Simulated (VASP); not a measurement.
# GW on SnSe2: a test of the settings, part 2 of 3

Aim: test the GW correction to the gap of SnSe2. The starting structure is a measured crystal structure from the Crystallography Open Database. Cell and atoms stay as given.

VASP 6.6.1.

Results so far: G0W0 (response cutoff 100 eV, 4×4×2 mesh) 1.31 eV; G0W0 (response cutoff 160 eV, 4×4×2 mesh) 1.35 eV.

## 4. G0W0 (response cutoff 240 eV, 4×4×2 mesh)

Level of this step: G0W0 on LDA; plane waves and PAW (Sn_d_GW, Se_GW) (VASP).

It reads the orbitals and their derivatives (WAVECAR and WAVEDER) of a run with the empty bands, which follows a ground-state run; neither is shown.

INCAR reads:

```
SYSTEM = SnSe2
PREC = Accurate
ENCUT = 300
ISMEAR = 0
SIGMA = 0.01
LREAL = .FALSE.
GGA = CA
NBANDS = 656
ALGO = EVGW0
NELMGW = 1
ENCUTGW = 240
NOMEGA = 40
PRECFOCK = Fast
NBANDSGW = 24
LWAVE = .FALSE.
LCHARG = .FALSE.
```

POSCAR reads:

```
SnSe2
1.0
    3.8108000000      0.0000000000      0.0000000000
   -1.9054000000      3.3002496087      0.0000000000
    0.0000000000      0.0000000000      6.1410000000
Sn Se
1 2
Direct
    0.0000000000      0.0000000000      0.0000000000
    0.6666666667      0.3333333333      0.7508000000
    0.3333333333      0.6666666667      0.2492000000
```

KPOINTS reads:

```
Automatic mesh
0
Gamma
4 4 2
0 0 0
```

The projector-augmented-wave data sets are Sn_d_GW and Se_GW (LDA family, release 64).

Command:

```bash
mpirun -np 4 vasp_std
```

Log:

```text
[banner, memory and clock lines left out]
running    4 mpi-ranks, on    1 nodes
[...]
|                                                                             |
|           W    W    AA    RRRRR   N    N  II  N    N   GGGG   !!!           |
|           W    W   A  A   R    R  NN   N  II  NN   N  G    G  !!!           |
|           W    W  A    A  R    R  N N  N  II  N N  N  G       !!!           |
|           W WW W  AAAAAA  RRRRR   N  N N  II  N  N N  G  GGG   !            |
|           WW  WW  A    A  R   R   N   NN  II  N   NN  G    G                |
|           W    W  A    A  R    R  N    N  II  N    N   GGGG   !!!           |
|                                                                             |
|     The default for ENCUTGWSOFT is different in this version of VASP.       |
|     please manually set ENCUTGWSOFT =240 in the INCAR file.                 |
|                                                                             |

 LDA part: xc-table for (Slater(with rela. corr.)+CA(PZ))
[...]
total number of BLAS operations      11875.37 Gflops
NQ=   4    0.2500    0.2500    0.0000,
|.........|.........|.........|.........|.........|.........|.........|.........
 performed       5034000 updates of chi_q(r,r)
 total number of BLAS operations      17202.23 Gflops
NQ=   5    0.0000    0.0000    0.5000,
|.........|.........|.........|.........|.........|.........|.........|.........
 performed       5820000 updates of chi_q(r,r)
 total number of BLAS operations      19878.28 Gflops
NQ=   6    0.2500    0.0000    0.5000,
|.........|.........|.........|.........|.........|.........|.........|.........
 performed       7362000 updates of chi_q(r,r)
 total number of BLAS operations      25156.61 Gflops
NQ=   7    0.5000    0.0000    0.5000,
|.........|.........|.........|.........|.........|.........|.........|.........
 performed       8526000 updates of chi_q(r,r)
 total number of BLAS operations      29021.07 Gflops
NQ=   8    0.2500    0.2500    0.5000,
|.........|.........|.........|.........|.........|.........|.........|.........
 performed      10068000 updates of chi_q(r,r)
 total number of BLAS operations      34267.17 Gflops
 resolving degeneracies of screened two electron integrals

 calculate QP shifts <psi_nk| G(iteration)W_0 |psi_nk>: iteration 1
 entering main loop
[key lines of the parts left out:]
E-fermi :   3.6515
```

The job ended after 12 min (4 MPI ranks of Intel Xeon Platinum 8375C at 2.90GHz (Ice Lake), shared host; peak memory 2.4 GiB).

From OUTCAR (step 4):

```text
 QP shifts <psi_nk| G(iteration)W_0 |psi_nk>: iteration 1
 for sc-GW calculations column KS-energies equals QP-energies in previous step
 and V_xc(KS)=  KS-energies - (<T + V_ion + V_H > + <T+V_H+V_ion>^1  + <V_x>^1)
 k-point   1 :       0.0000    0.0000    0.0000
  band No.  KS-energies  QP-energies   sigma(KS)   V_xc(KS)     V^pw_x(r,r')   Z            occupation Imag(sigma)
    ...
     10       2.5788       2.0222     -13.2440     -12.4813     -14.6242       0.7297       2.0000      -0.0843
     11       2.9096       2.3894     -13.1761     -12.4582     -14.4417       0.7246       2.0000      -0.0749
     12       2.9096       2.3894     -13.1761     -12.4582     -14.4417       0.7246       2.0000      -0.0749
     13       3.2716       2.7183     -13.3387     -12.5785     -14.7129       0.7278       2.0000      -0.0949
     14       4.1604       4.3654     -11.4441     -11.7124      -7.6939       0.7639       0.0000      -0.2913
     15       6.0623       6.2897     -10.1653     -10.4597      -5.7875       0.7728       0.0000      -0.3159
     16       7.8038       8.0537     -11.1040     -11.4335      -6.2723       0.7583       0.0000      -0.3786
     17       7.8038       8.0537     -11.1040     -11.4335      -6.2723       0.7583       0.0000      -0.3786
    ...

[... 1 part as in an earlier step ...]

[... 2 further parts left out ...]
[key lines of the parts left out:]
E-fermi :   3.6515
```

G0W0 (response cutoff 240 eV, 4×4×2 mesh): the quasiparticle gap on this mesh is 1.372 eV, +0.612 eV from the LDA gap on the same points, with 656 bands.

## 5. GW0 with iterated eigenvalues (response cutoff 160 eV, 4×4×2 mesh)

It reads the orbitals and their derivatives (WAVECAR and WAVEDER) of a run with the empty bands, which follows a ground-state run; neither is shown.

INCAR, as its differences from that of step 4:

```diff
@@ -7,6 +7,6 @@
 GGA = CA
-NBANDS = 656
+NBANDS = 356
 ALGO = EVGW0
-NELMGW = 1
-ENCUTGW = 240
+NELMGW = 4
+ENCUTGW = 160
 NOMEGA = 40
```

POSCAR is that of step 4.

KPOINTS is that of step 4.

Command:

```bash
mpirun -np 4 vasp_std
```

Log:

```text
[banner, memory and clock lines left out]
running    4 mpi-ranks, on    1 nodes
[...]
[... a notice as in an earlier step ...]

 LDA part: xc-table for (Slater(with rela. corr.)+CA(PZ))
 , standard interpolation
 found WAVECAR, reading the header
 POSCAR, INCAR and KPOINTS ok, starting setup
[...]
reading WAVECAR
 the WAVECAR file was read successfully
 initial charge from wavefunction
 available memory per node:    190.51 GB, setting MAXMEM to    195087

 The Fermi energy was updated, please check that it is located mid-gap
 values below the HOMO (VB) or above the LUMO (CB) will cause erroneous energies
 E-fermi :   3.6515

 calculate exact exchange contribution
 the WAVEDER file was read successfully
 [... a notice as in an earlier step ...]

energies w=
    0.000    0.000    0.388    0.000    0.773    0.000    1.154    0.000
    1.528    0.000    1.895    0.000    2.254    0.000    2.605    0.000
    2.948    0.000    3.284    0.000    3.615    0.000    3.940    0.000
[...]
total number of BLAS operations       1808.97 Gflops
NQ=   4    0.2500    0.2500    0.0000,
|.........|.........|.........|.........|.........|.........|.........|.........
 performed       2713000 updates of chi_q(r,r)
 total number of BLAS operations       2681.40 Gflops
NQ=   5    0.0000    0.0000    0.5000,
|.........|.........|.........|.........|.........|.........|.........|.........
 performed       3135000 updates of chi_q(r,r)
 total number of BLAS operations       3062.61 Gflops
NQ=   6    0.2500    0.0000    0.5000,
|.........|.........|.........|.........|.........|.........|.........|.........
 performed       3967000 updates of chi_q(r,r)
 total number of BLAS operations       3832.22 Gflops
NQ=   7    0.5000    0.0000    0.5000,
|.........|.........|.........|.........|.........|.........|.........|.........
 performed       4594000 updates of chi_q(r,r)
 total number of BLAS operations       4511.65 Gflops
NQ=   8    0.2500    0.2500    0.5000,
|.........|.........|.........|.........|.........|.........|.........|.........
 performed       5426000 updates of chi_q(r,r)
 total number of BLAS operations       5413.24 Gflops
 resolving degeneracies of screened two electron integrals

 calculate QP shifts <psi_nk| G(iteration)W_0 |psi_nk>: iteration 4
 entering main loop
```

Wall time 17 min (4 MPI ranks); peak memory 1.2 GiB.

Parts of OUTCAR (step 5):

```text
 QP shifts <psi_nk| G(iteration)W_0 |psi_nk>: iteration 2
 k-point   1 :       0.0000    0.0000    0.0000
  band No. old QP-enery  QP-energies   sigma(KS)   T+V_ion+V_H  V^pw_x(r,r')   Z            occupation Imag(sigma)
    ...
     10       2.1454       2.0595     -13.0316      15.0601     -14.6242       0.7345       2.0000       0.0145
     11       2.5132       2.4330     -12.9646      15.3678     -14.4417       0.7285       2.0000       0.0389
     12       2.5132       2.4330     -12.9646      15.3678     -14.4417       0.7285       2.0000       0.0389
     13       2.8490       2.7653     -13.1158      15.8501     -14.7129       0.7300       2.0000       0.0262
     14       4.4931       4.5186     -11.3465      15.8728      -7.6939       0.7680       0.0000      -0.2073
     15       6.3821       6.4267     -10.0823      16.5219      -5.7875       0.7744       0.0000      -0.2540
     16       8.1628       8.2099     -11.0125      19.2373      -6.2723       0.7592       0.0000      -0.3237
     17       8.1628       8.2099     -11.0125      19.2373      -6.2723       0.7592       0.0000      -0.3237
    ...

 QP shifts <psi_nk| G(iteration)W_0 |psi_nk>: iteration 3
 k-point   1 :       0.0000    0.0000    0.0000
  band No. old QP-enery  QP-energies   sigma(KS)   T+V_ion+V_H  V^pw_x(r,r')   Z            occupation Imag(sigma)
    ...
     10       2.0595       2.0421     -13.0242      15.0601     -14.6242       0.7349       2.0000       0.0146
     11       2.4330       2.4158     -12.9583      15.3678     -14.4417       0.7291       2.0000       0.0389
     12       2.4330       2.4158     -12.9583      15.3678     -14.4417       0.7291       2.0000       0.0389
     13       2.7653       2.7478     -13.1087      15.8501     -14.7129       0.7304       2.0000       0.0265
     14       4.5186       4.5180     -11.3550      15.8728      -7.6939       0.7686       0.0000      -0.2082
     15       6.4267       6.4311     -10.0895      16.5219      -5.7875       0.7728       0.0000      -0.2549
     16       8.2099       8.2138     -11.0223      19.2373      -6.2723       0.7594       0.0000      -0.3254
     17       8.2099       8.2138     -11.0223      19.2373      -6.2723       0.7594       0.0000      -0.3254
    ...

 QP shifts <psi_nk| G(iteration)W_0 |psi_nk>: iteration 4
 k-point   1 :       0.0000    0.0000    0.0000
  band No. old QP-enery  QP-energies   sigma(KS)   T+V_ion+V_H  V^pw_x(r,r')   Z            occupation Imag(sigma)
    ...
     10       2.0421       2.0383     -13.0231      15.0601     -14.6242       0.7348       2.0000       0.0146
     11       2.4158       2.4120     -12.9573      15.3678     -14.4417       0.7291       2.0000       0.0388
     12       2.4158       2.4120     -12.9573      15.3678     -14.4417       0.7291       2.0000       0.0388
     13       2.7478       2.7439     -13.1076      15.8501     -14.7129       0.7296       2.0000       0.0266
     14       4.5180       4.5168     -11.3563      15.8728      -7.6939       0.7688       0.0000      -0.2084
     15       6.4311       6.4305     -10.0916      16.5219      -5.7875       0.7729       0.0000      -0.2553
     16       8.2138       8.2140     -11.0233      19.2373      -6.2723       0.7600       0.0000      -0.3257
     17       8.2138       8.2140     -11.0233      19.2373      -6.2723       0.7600       0.0000      -0.3257
    ...

[... 3 parts as in an earlier step ...]

[... 1 further part left out ...]
[key lines of the parts left out:]
E-fermi :   3.6515
```

GW0 with iterated eigenvalues (response cutoff 160 eV, 4×4×2 mesh): the quasiparticle gap on this mesh is 1.457 eV, +0.698 eV from the LDA gap on the same points, with 356 bands.

## 6. G0W0 (response cutoff 100 eV, 5×5×3 mesh)

It reads the orbitals and their derivatives (WAVECAR and WAVEDER) of a run with the empty bands, which follows a ground-state run; neither is shown.

INCAR, as its differences from that of step 5:

```diff
@@ -7,6 +7,6 @@
 GGA = CA
-NBANDS = 356
+NBANDS = 176
 ALGO = EVGW0
-NELMGW = 4
-ENCUTGW = 160
+NELMGW = 1
+ENCUTGW = 100
 NOMEGA = 40
```

POSCAR is that of step 5.

KPOINTS reads:

```
Automatic mesh
0
Gamma
5 5 3
0 0 0
```

Command:

```bash
mpirun -np 4 vasp_std
```

Log:

```text
[banner, memory and clock lines left out]
running    4 mpi-ranks, on    1 nodes
[...]
[... a notice as in an earlier step ...]

 LDA part: xc-table for (Slater(with rela. corr.)+CA(PZ))
 , standard interpolation
 found WAVECAR, reading the header
 POSCAR, INCAR and KPOINTS ok, starting setup
[...]
reading WAVECAR
 the WAVECAR file was read successfully
 initial charge from wavefunction
 available memory per node:    189.89 GB, setting MAXMEM to    194450

 The Fermi energy was updated, please check that it is located mid-gap
 values below the HOMO (VB) or above the LUMO (CB) will cause erroneous energies
 E-fermi :   3.5980

 calculate exact exchange contribution
 the WAVEDER file was read successfully
 [... a notice as in an earlier step ...]

energies w=
    0.000    0.000    0.387    0.000    0.772    0.000    1.152    0.000
    1.526    0.000    1.892    0.000    2.251    0.000    2.601    0.000
    2.944    0.000    3.280    0.000    3.610    0.000    3.935    0.000
[...]
total number of BLAS operations       1260.64 Gflops
NQ=   8    0.0000    0.2000    0.3333,
|.........|.........|.........|.........|.........|.........|.........|.........
 performed       6031000 updates of chi_q(r,r)
 total number of BLAS operations       1464.18 Gflops
NQ=   9    0.4000    0.0000    0.3333,
|.........|.........|.........|.........|.........|.........|.........|.........
 performed       6881000 updates of chi_q(r,r)
 total number of BLAS operations       1674.83 Gflops
NQ=  10    0.0000    0.4000    0.3333,
|.........|.........|.........|.........|.........|.........|.........|.........
 performed       7731000 updates of chi_q(r,r)
 total number of BLAS operations       1885.49 Gflops
NQ=  11    0.2000    0.2000    0.3333,
|.........|.........|.........|.........|.........|.........|.........|.........
 performed       8682000 updates of chi_q(r,r)
 total number of BLAS operations       2110.67 Gflops
NQ=  12    0.4000    0.2000    0.3333,
|.........|.........|.........|.........|.........|.........|.........|.........
 performed       9633000 updates of chi_q(r,r)
 total number of BLAS operations       2354.55 Gflops
 resolving degeneracies of screened two electron integrals

 calculate QP shifts <psi_nk| G(iteration)W_0 |psi_nk>: iteration 1
 entering main loop
```

Run time: 5.7 min. Hardware: 4 MPI ranks; peak memory 0.93 GiB.

OUTCAR, selected parts (step 6):

```text
 QP shifts <psi_nk| G(iteration)W_0 |psi_nk>: iteration 1
 for sc-GW calculations column KS-energies equals QP-energies in previous step
 and V_xc(KS)=  KS-energies - (<T + V_ion + V_H > + <T+V_H+V_ion>^1  + <V_x>^1)
 k-point   1 :       0.0000    0.0000    0.0000
  band No.  KS-energies  QP-energies   sigma(KS)   V_xc(KS)     V^pw_x(r,r')   Z            occupation Imag(sigma)
    ...
     10       2.5695       2.3306     -12.8034     -12.4791     -14.4978       0.7368       2.0000       0.1872
     11       2.8992       2.6960     -12.7339     -12.4559     -14.3096       0.7310       2.0000       0.1759
     12       2.8992       2.6960     -12.7339     -12.4559     -14.3096       0.7310       2.0000       0.1759
     13       3.2658       3.0351     -12.8954     -12.5807     -14.6255       0.7332       2.0000       0.1777
     14       4.1575       4.6952     -11.0187     -11.7147      -7.9306       0.7726       0.0000      -0.0092
     15       6.0618       6.5443      -9.8471     -10.4664      -5.9243       0.7790       0.0000      -0.0640
     16       7.7996       8.3614     -10.6986     -11.4331      -6.2984       0.7648       0.0000      -0.1184
     17       7.7996       8.3614     -10.6986     -11.4331      -6.2984       0.7648       0.0000      -0.1184
    ...

[... 1 part as in an earlier step ...]

[... 2 further parts left out ...]
[key lines of the parts left out:]
E-fermi :   3.5980
```

G0W0 (response cutoff 100 eV, 5×5×3 mesh): the quasiparticle gap on this mesh is 1.288 eV, +0.624 eV from the LDA gap on the same points, with 176 bands.

## Correction: the frequency grid was too coarse

One thing was left open. The log of the run of step 5 says:

```text
 -----------------------------------------------------------------------------
|                                                                             |
|           W    W    AA    RRRRR   N    N  II  N    N   GGGG   !!!           |
|           W    W   A  A   R    R  NN   N  II  NN   N  G    G  !!!           |
|           W    W  A    A  R    R  N N  N  II  N N  N  G       !!!           |
|           W WW W  AAAAAA  RRRRR   N  N N  II  N  N N  G  GGG   !            |
|           WW  WW  A    A  R   R   N   NN  II  N   NN  G    G                |
|           W    W  A    A  R    R  N    N  II  N    N   GGGG   !!!           |
|                                                                             |
|     Automatic setting of frequency mesh for GW failed. Frequency mesh       |
|     properly not suitable for determining QP energies. Consider             |
|     increasing number of kpoints.                                           |
|                                                                             |
 -----------------------------------------------------------------------------
```

NOMEGA = 40 has to cover frequencies up to 188 eV, and near 10 eV its points are 0.63 eV apart. Its first step, 0.39 eV, is too large beside a starting gap of 0.76 eV. The warning suggests more k points, but the grid itself can be refined on the same mesh. Unless CSHIFT is set, fewer frequencies also mean a wider broadening of the response, and a wide broadening shifts the quasiparticle levels.

The rerun takes more frequencies, sets the end of the grid's dense part (OMEGAMAX), and fixes CSHIFT so that grid and broadening can be tested one at a time. After a fresh ground state and empty bands, the GW step runs with these changes:

```diff
-NOMEGA = 40
+NOMEGA = 384
+MAXMEM = 1400
+OMEGAMAX = 30
+CSHIFT = 0.2
```

MAXMEM only caps each rank's memory. Started by `mpirun -np 4 vasp_std`, it gives these band edges in OUTCAR:

```text
 k-point   1 :       0.0000    0.0000    0.0000
  band No. old QP-enery  QP-energies   sigma(KS)   T+V_ion+V_H  V^pw_x(r,r')   Z            occupation Imag(sigma)
    ...
     13       2.8359       2.8326     -13.0188      15.8501     -14.7129       0.7195       2.0000       0.0282
    ...
 k-point   7 :       0.5000    0.0000    0.5000
  band No. old QP-enery  QP-energies   sigma(KS)   T+V_ion+V_H  V^pw_x(r,r')   Z            occupation Imag(sigma)
    ...
     14       4.2511       4.2503     -11.3517      15.6018      -8.0403       0.7454       0.0000      -0.0566
```

The series that tests it:

| run | NOMEGA | OMEGAMAX (eV) | CSHIFT (eV) | spacing near 10 eV (eV) | grid warning | gap (eV) | wall time |
| --- | --- | --- | --- | --- | --- | --- | --- |
| first run | 40 | default | default | 0.63 | yes | 1.457 | 17 min |
| the same again | 40 | default | default | 0.63 | yes | 1.457 | 8.8 min |
| test | 192 | 30 | 0.4 | 0.29 | no | 1.452 | 13 min |
| test | 192 | 30 | 0.2 | 0.29 | no | 1.416 | 13 min |
| rerun | 384 | 30 | 0.2 | 0.15 | no | 1.418 | 16 min |
| test | 384 | 30 | 0.1 | 0.15 | no | 1.408 | 17 min |

Doubling the grid from 192 to 384 points moves the gap by 2 meV, and the warning is gone. Halving the broadening from 0.4 to 0.2 eV moves it by 36 meV, and halving it again by 9 meV. The rerun is thus converged in the frequency integration to about 0.03 eV. Differences are taken before rounding. The first run was on 4 MPI ranks of Intel Xeon Platinum 8375C at 2.90GHz (Ice Lake), shared host. The new runs used another build of VASP 6.6.1, on 4 MPI ranks of AMD EPYC (Zen 3) in a virtual machine, shared host.

Each of these GW runs was repeated in this way:

| run | first gap (eV) | rerun (eV) | change (eV) | direct gap (eV) | NOMEGA | last doubling (eV) | wall time, on various hosts |
| --- | --- | --- | --- | --- | --- | --- | --- |
| G0W0 on LDA, 176 bands, ENCUTGW 100 eV, 4×4×2 mesh | 1.313 | 1.279 | -0.034 | 1.620 → 1.582 | 40 → 384 | +0.001 | 88 s (4 ranks) → 56 s (8 ranks) |
| G0W0 on LDA, 356 bands, ENCUTGW 160 eV, 4×4×2 mesh | 1.353 | 1.316 | -0.037 | 1.644 → 1.604 | 40 → 384 | -0.001 | 4.9 min (4 ranks) → 4.6 min (4 ranks) |
| evGW0 on LDA, 356 bands, ENCUTGW 160 eV, 4×4×2 mesh (step 5) | 1.457 | 1.418 | -0.040 | 1.773 → 1.732 | 40 → 384 | +0.002 | 17 min (4 ranks) → 16 min (4 ranks) |
| G0W0 on LDA, 656 bands, ENCUTGW 240 eV, 4×4×2 mesh (step 4) | 1.372 | 1.340 | -0.032 | 1.647 → 1.614 | 40 → 384 | +0.003 | 12 min (4 ranks) → 9.2 min (16 ranks) |
| G0W0 on LDA, 176 bands, ENCUTGW 100 eV, 5×5×3 mesh (step 6) | 1.288 | 1.271 | -0.017 | 1.660 → 1.636 | 40 → 384 | +0.001 | 5.7 min (4 ranks) → 2.6 min (8 ranks) |

The coarse grids put every gap too high, by 0.02 to 0.04 eV. The reruns' values replace them. Differences between these gaps change by up to 0.023 eV. Anything else that rests on VASP's first quasiparticle levels still carries the first grid's error. The reruns keep the bands, response cutoff and k mesh of the first, so they say nothing about convergence in those.

(Continued in part 3 of 3.)

[Lines on the potential files, build, host, timing and source positions are cut from VASP's logs without a mark.]

[Logs are printed without paths, hosts, clocks, repeated set-up lines and the standing remarks that a program may print on its own settings, such as how far it seeks lower states.]

[Hosts, paths, dates, database ids (printed as entryN), source tags and the programs' standing remarks are cut or masked in the printed files.]
